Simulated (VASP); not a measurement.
# Quasiparticle energies of NaCl in VASP, part 3 of 6

Aim: the quasiparticle gap of NaCl, and what it costs to get it. The cell is of the rock-salt type, one of the forms listed for this formula, which need not be the common one. The start is a cell from a database of measured crystal structures.

VASP 6.6.1, plane waves and PAW; the level of theory is named at each step.

So far, gap on the k-mesh (eV): step 3 (empty bands, functional PBE) 5.16.

The database entry behind the starting cell differs from later determinations by our own check (an axis about 0.4 % short against later determinations), so it need not match the best structure at ambient conditions.

### Step 4. evGW0 (continued)

Level of this step: evGW0 on PBE; plane waves and PAW (Na_sv_GW, Cl_GW) (VASP).

Parts of OUTCAR (step 4):

```text
The static configuration has the point symmetry O_h .

 Found     16 irreducible k-points:

   k-points           NKPTS =     16   k-points in BZ     NKDIM =    216   number of bands    NBANDS=    288

   NELECT =      16.0000    total number of electrons

 E-fermi :   1.7024

 QP shifts <psi_nk| G(iteration)W_0 |psi_nk>: iteration 1
 for sc-GW calculations column KS-energies equals QP-energies in previous step
 and V_xc(KS)=  KS-energies - (<T + V_ion + V_H > + <T+V_H+V_ion>^1  + <V_x>^1)
 k-point   1 :       0.0000    0.0000    0.0000
  band No.  KS-energies  QP-energies   sigma(KS)   V_xc(KS)     V^pw_x(r,r')   Z            occupation Imag(sigma)
    ...
      5     -13.5584     -15.2922     -17.4020     -14.9637     -24.2366       0.7110       2.0000       1.6809
      6      -0.8754      -2.9901     -17.1952     -14.5356     -18.8681       0.7951       2.0000       0.1829
      7      -0.8754      -2.9901     -17.1952     -14.5356     -18.8681       0.7951       2.0000       0.1829
      8      -0.8754      -2.9901     -17.1952     -14.5356     -18.8681       0.7951       2.0000       0.1829
      9       4.2803       5.1272      -7.1717      -8.1647      -4.1182       0.8528       0.0000      -0.1502
     10      10.1739      11.3528      -6.9063      -8.3076      -3.5249       0.8412       0.0000      -0.1967
     11      10.1739      11.3528      -6.9063      -8.3076      -3.5249       0.8412       0.0000      -0.1967
     12      10.1739      11.3528      -6.9063      -8.3076      -3.5249       0.8412       0.0000      -0.1967
    ...

 k-point   2 :       0.1667    0.0000    0.0000
  band No.  KS-energies  QP-energies   sigma(KS)   V_xc(KS)     V^pw_x(r,r')   Z            occupation Imag(sigma)
    ...
      5     -13.4760     -15.2033     -17.5084     -15.0784     -24.3236       0.7109       2.0000       1.6547
      6      -1.4842      -3.6455     -16.3752     -13.6419     -18.0975       0.7907       2.0000       0.1967
      7      -0.9458      -3.0749     -17.1177     -14.4401     -18.8032       0.7951       2.0000       0.1848
      8      -0.9458      -3.0749     -17.1177     -14.4401     -18.8032       0.7951       2.0000       0.1848
      9       5.0980       5.9857      -7.6891      -8.7392      -4.5933       0.8453       0.0000      -0.1563
     10       9.4182      10.4619      -6.7688      -8.0117      -3.4376       0.8397       0.0000      -0.1978
     11      10.4557      11.6691      -7.0899      -8.5378      -3.6609       0.8381       0.0000      -0.2043
     12      10.4557      11.6691      -7.0899      -8.5378      -3.6609       0.8381       0.0000      -0.2043
    ...

 k-point   3 :       0.3333    0.0000    0.0000
  band No.  KS-energies  QP-energies   sigma(KS)   V_xc(KS)     V^pw_x(r,r')   Z            occupation Imag(sigma)
    ...
      5     -13.3037     -15.0217     -17.7358     -15.3249     -24.5115       0.7126       2.0000       1.6018
      6      -2.4278      -4.7238     -15.5528     -12.6471     -17.4513       0.7901       2.0000       0.2305
      7      -1.0802      -3.2330     -16.9786     -14.2670     -18.6891       0.7939       2.0000       0.1886
      8      -1.0802      -3.2330     -16.9786     -14.2670     -18.6891       0.7939       2.0000       0.1886
      9       6.2036       7.1051      -7.2457      -8.3115      -4.1302       0.8459       0.0000      -0.1655
     10       9.2425      10.3563      -7.9242      -9.2697      -4.4049       0.8278       0.0000      -0.2222
     11      10.2717      11.5769      -7.5483      -9.1049      -4.1478       0.8385       0.0000      -0.2012
     12      10.2717      11.5769      -7.5483      -9.1049      -4.1478       0.8385       0.0000      -0.2012
    ...

 QP shifts <psi_nk| G(iteration)W_0 |psi_nk>: iteration 2
 k-point   1 :       0.0000    0.0000    0.0000
  band No. old QP-enery  QP-energies   sigma(KS)   T+V_ion+V_H  V^pw_x(r,r')   Z            occupation Imag(sigma)
    ...
      5     -15.2922     -15.8065     -17.4213       1.4052     -24.2366       0.7105       2.0000       1.5779
      6      -2.9901      -3.3321     -17.0776      13.6602     -18.8681       0.8005       2.0000       0.1874
      7      -2.9901      -3.3321     -17.0776      13.6602     -18.8681       0.8005       2.0000       0.1874
      8      -2.9901      -3.3321     -17.0776      13.6602     -18.8681       0.8005       2.0000       0.1874
      9       5.1272       5.2189      -7.2108      12.4450      -4.1182       0.8567       0.0000      -0.1521
     10      11.3528      11.4790      -6.9788      18.4815      -3.5249       0.8416       0.0000      -0.2025
     11      11.3528      11.4790      -6.9788      18.4815      -3.5249       0.8416       0.0000      -0.2025
     12      11.3528      11.4790      -6.9788      18.4815      -3.5249       0.8416       0.0000      -0.2025
    ...

 QP shifts <psi_nk| G(iteration)W_0 |psi_nk>: iteration 3
 k-point   1 :       0.0000    0.0000    0.0000
  band No. old QP-enery  QP-energies   sigma(KS)   T+V_ion+V_H  V^pw_x(r,r')   Z            occupation Imag(sigma)
    ...
      5     -15.8065     -15.9335     -17.3903       1.4052     -24.2366       0.7110       2.0000       1.6108
      6      -3.3321      -3.3909     -17.0657      13.6602     -18.8681       0.8011       2.0000       0.1879
      7      -3.3321      -3.3909     -17.0657      13.6602     -18.8681       0.8011       2.0000       0.1879
      8      -3.3321      -3.3909     -17.0657      13.6602     -18.8681       0.8011       2.0000       0.1879
      9       5.2189       5.2276      -7.2159      12.4450      -4.1182       0.8567       0.0000      -0.1520
     10      11.4790      11.4919      -6.9873      18.4815      -3.5249       0.8416       0.0000      -0.2031
     11      11.4790      11.4919      -6.9873      18.4815      -3.5249       0.8416       0.0000      -0.2031
     12      11.4790      11.4919      -6.9873      18.4815      -3.5249       0.8416       0.0000      -0.2031
    ...

 QP shifts <psi_nk| G(iteration)W_0 |psi_nk>: iteration 4
 k-point   1 :       0.0000    0.0000    0.0000
  band No. old QP-enery  QP-energies   sigma(KS)   T+V_ion+V_H  V^pw_x(r,r')   Z            occupation Imag(sigma)
    ...
      5     -15.9335     -15.9622     -17.3791       1.4052     -24.2366       0.7115       2.0000       1.6248
      6      -3.3909      -3.4018     -17.0646      13.6602     -18.8681       0.8012       2.0000       0.1878
      7      -3.3909      -3.4018     -17.0646      13.6602     -18.8681       0.8012       2.0000       0.1878
      8      -3.3909      -3.4018     -17.0646      13.6602     -18.8681       0.8012       2.0000       0.1878
      9       5.2276       5.2278      -7.2171      12.4450      -4.1182       0.8567       0.0000      -0.1521
     10      11.4919      11.4929      -6.9884      18.4815      -3.5249       0.8416       0.0000      -0.2032
     11      11.4919      11.4929      -6.9884      18.4815      -3.5249       0.8416       0.0000      -0.2032
     12      11.4919      11.4929      -6.9884      18.4815      -3.5249       0.8416       0.0000      -0.2032
    ...

[... 7 parts as in an earlier step ...]

[... 26 further parts left out ...]
```

Numbers from this step:

* quasiparticle gap on the mesh: 8.630 eV
* smallest direct quasiparticle gap on the mesh: 8.630 eV
* gap of the starting orbitals on the mesh: 5.156 eV

QP gap by iteration, by row:

| iteration | gap (eV) | direct gap (eV) |
| --- | --- | --- |
| 1 | 8.117 | 8.117 |
| 2 | 8.551 | 8.551 |
| 3 | 8.618 | 8.618 |
| 4 | 8.63 | 8.63 |

GW takes the gap from 5.156 to 8.630 eV. The last pass still moved it by +11 meV. The value holds for 288 bands, ENCUTGW = 200 eV and this mesh, and isn't shown to be converged in them.

Wall times in the study that this comes from, which may hold more runs than are used here (VASP, NaCl, 2 atoms, k-mesh 6×6×6, cutoff 400 eV), all on 8 MPI ranks of Intel Xeon Platinum 8259CL at 2.50GHz (Skylake/Cascade Lake), shared host:

| run | level | bands | screening cutoff | wall time |
| --- | --- | --- | --- | --- |
| SCF and bands | PBE | – | – | 8.2 s |
| empty bands | PBE | – | – | 7.6 s |
| ALGO = EVGW0 | PBE | 288 | 200 eV | 17 min |
| ALGO = QPGW0 | PBE | 288 | 200 eV | 57 min |
| SCF | PBE | – | – | 5.6 s |
| SCF | HSE06 | – | – | 3.6 min |
| empty bands | HSE06 | – | – | 9.2 min |
| G0W0 | HSE06 | 288 | 200 eV | 4.2 min |

Each time is that of one step. Some steps read the files of earlier runs, which need not all be listed here.

### A fault in the set-up: too few frequencies

VASP gave no warning about it, but the frequency grid of the run of evGW0 on PBE for NaCl with 288 bands and a gap of 8.630 eV is coarse. NOMEGA = 48 has to cover frequencies up to 270 eV, and near 10 eV its points are 1.55 eV apart. A coarse grid also brings a wide broadening, because the default CSHIFT goes as OMEGAMAX/NOMEGA, and that shifts the quasiparticle levels.

The cure is more frequencies, with the end of the grid's dense part (OMEGAMAX) set by hand. CSHIFT is fixed as well, or the broadening would change with every grid. After a fresh ground state and empty bands, the GW step runs with these changes:

```diff
-NOMEGA = 48
+NOMEGA = 384
+MAXMEM = 1400
+OMEGAMAX = 30
+CSHIFT = 0.2
```

MAXMEM only caps each rank's memory. Started by `mpirun -np 16 vasp_std`, it gives these band edges in OUTCAR:

```text
 k-point   1 :       0.0000    0.0000    0.0000
  band No. old QP-enery  QP-energies   sigma(KS)   T+V_ion+V_H  V^pw_x(r,r')   Z            occupation Imag(sigma)
    ...
      8      -3.3754      -3.3862     -17.0491      13.6602     -18.8681       0.7996       2.0000       0.0217
      9       5.1835       5.1836      -7.2613      12.4450      -4.1182       0.8616       0.0000      -0.0317
```

All runs of the test:

| run | NOMEGA | OMEGAMAX (eV) | CSHIFT (eV) | spacing near 10 eV (eV) | gap (eV) | wall time |
| --- | --- | --- | --- | --- | --- | --- |
| first run | 48 | default | default | 1.55 | 8.630 | 17 min |
| the same again | 48 | default | default | 1.55 | 8.630 | 21 min |
| test | 192 | 30 | 0.4 | 0.30 | 8.582 | 14 min |
| test | 192 | 30 | 0.2 | 0.30 | 8.569 | 15 min |
| rerun | 384 | 30 | 0.2 | 0.15 | 8.570 | 28 min |

Doubling the grid from 192 to 384 points moves the gap by 1 meV. Halving the broadening from 0.4 to 0.2 eV moves it by 13 meV. The rerun is thus converged in the frequency integration to about 0.02 eV. The first run was on 8 MPI ranks of Intel Xeon Platinum 8259CL at 2.50GHz (Skylake/Cascade Lake), shared host. The new runs used another build of VASP 6.6.1, on 16 MPI ranks of AMD EPYC (Zen 4) in a virtual machine, shared host.

The quasiparticle gap on this mesh is 8.57 eV, not 8.63 eV: the first grid put it 0.06 eV too high. The GW correction to the starting gap is +3.41 eV in place of +3.47 eV. Any other number above that rests on the quasiparticle levels is still that of the coarse grid. Convergence in the bands, the response cutoff and the k mesh is a separate matter, which this test doesn't settle.

(Continued in part 4 of 6.)

[Lines on the potential files, build, host, timing and source positions are cut from VASP's logs without a mark.]

[Logs are printed without paths, hosts, clocks, repeated set-up lines and the standing remarks that a program may print on its own settings, such as how far it seeks lower states.]

[Hosts, paths, dates, database ids (printed as entryN), source tags and the programs' standing remarks are cut or masked in the printed files.]

[Pressures printed for these runs are not shown converged in the cutoff: they can be off by several GPa and have the wrong sign.]

[In band tables of VASP the shares of atoms and orbitals are scaled to a sum of 1 inside the atoms' spheres.]
